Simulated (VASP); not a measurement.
Input of a VASP 6.6.1 run:

File INCAR:

```
PREC = Accurate ; ENCUT = 600
EDIFF = 1E-7 ; ISMEAR = 0
SIGMA = 0.2 ; LREAL = False
LASPH = True ; NELM = 120
ALGO = Normal ; ISIF = 3
LWAVE = False ; LCHARG = False
GGA = PE ; IBRION = 2
NSW = 36 ; EDIFFG = -0.08
GGA_COMPAT = False ; NELMIN = 4
```

Contents of KPOINTS:

```
Automatic mesh
0
Gamma
  4 4 4
```

The input POSCAR:

```
SiB5C
1.0
    0.0000000000      3.3255095000      3.3255095000
    3.3255095000      0.0000000000      3.3255095000
    3.3255095000      3.3255095000      0.0000000000
Si B C
1 5 1
Direct
    0.2500000000      0.2500000000      0.2500000000
    0.8868233700      0.8868233700      0.8868233700
    0.8868233700      0.8868233700      0.3395299000
    0.8868233700      0.3395299000      0.8868233700
    0.3395299000      0.8868233700      0.8868233700
    0.7500000000      0.7500000000      0.7500000000
    0.5000000000      0.5000000000      0.5000000000
```

Potentials or basis: VASP PAW PBE potentials, release 64 (Si, B, C).

The run is started by

```console
$ cat potpaw_PBE.64/Si/POTCAR potpaw_PBE.64/B/POTCAR potpaw_PBE.64/C/POTCAR > POTCAR
$ mpirun -np 1 vasp_std > vasp.out
```

Problem. What does it give for the relaxed cell?

Solution. a = 4.447 Å, b = 4.447 Å, c = 4.447 Å, α = 60.00°, β = 60.00°, γ = 60.00°.

Problem. Estimate the relaxed volume.

Solution. 8.88 Å³/atom.

Problem. What does it give for the space group after relaxing (to 0.1 Å)?

Solution. F-43m (No. 216).

Final structure:
```yaml
crystal:
  lattice:
    - [0.00000, 3.14434, 3.14434]
    - [3.14434, 0.00000, 3.14434]
    - [3.14434, 3.14434, 0.00000]
  atoms:
    - { symbol: Si, position: [0.25000, 0.25000, 0.25000] }
    - { symbol: B, position: [0.90093, 0.90093, 0.90093] }
    - { symbol: B, position: [0.90093, 0.90093, 0.29721] }
    - { symbol: B, position: [0.90093, 0.29721, 0.90093] }
    - { symbol: B, position: [0.29721, 0.90093, 0.90093] }
    - { symbol: B, position: [0.75000, 0.75000, 0.75000] }
    - { symbol: C, position: [0.50000, 0.50000, 0.50000] }
```

Caveat: the k points lie up to 0.43 Å⁻¹ apart in the final cell; the volume moved by over 15 % at a fixed basis, so the end points are rough; the highest band isn't always empty, so the run may have too few bands.

The PBE cell relaxation behind this (7 atoms in its input) took 2.8 min of wall time on one MPI rank of Intel Xeon 8259CL. The host was shared with other jobs, which can slow a run.

A closer look at the VASP input:

There is a warning in the output of the VASP run above:

```
Your highest band is occupied at some k-points! Unless you are
performing a calculation for an insulator or semiconductor, without
unoccupied bands, you have included TOO FEW BANDS!! Please increase
the parameter NBANDS in file INCAR to ensure that the highest band
is unoccupied at all k-points. It is always recommended to include
a few unoccupied bands to accelerate the convergence of
molecular-dynamics runs (even for insulators or semiconductors),
since the presence of unoccupied bands improves wavefunction
prediction and helps to suppress 'band-crossings'.
```

With 15 bands the highest one wasn't always empty. A run without an empty band can't tell whether further states should be occupied, and if they should, its results are off.

The run was repeated with this line in the INCAR, all else as before:

```
NBANDS = 21
```

The warning no longer appears.

|  | first run | second run |
| --- | --- | --- |
| relaxed volume per atom (Å³) | 8.88 | 8.88 |
| relaxed length of the first cell vector (Å) | 4.447 | 4.447 |

Here the values hardly move, which could only be known by checking.

Both runs used VASP 6.6.1, the later one in a build with local bug fixes. The second took 110 s on one core of an Intel Xeon Platinum 8259CL, on a shared host.
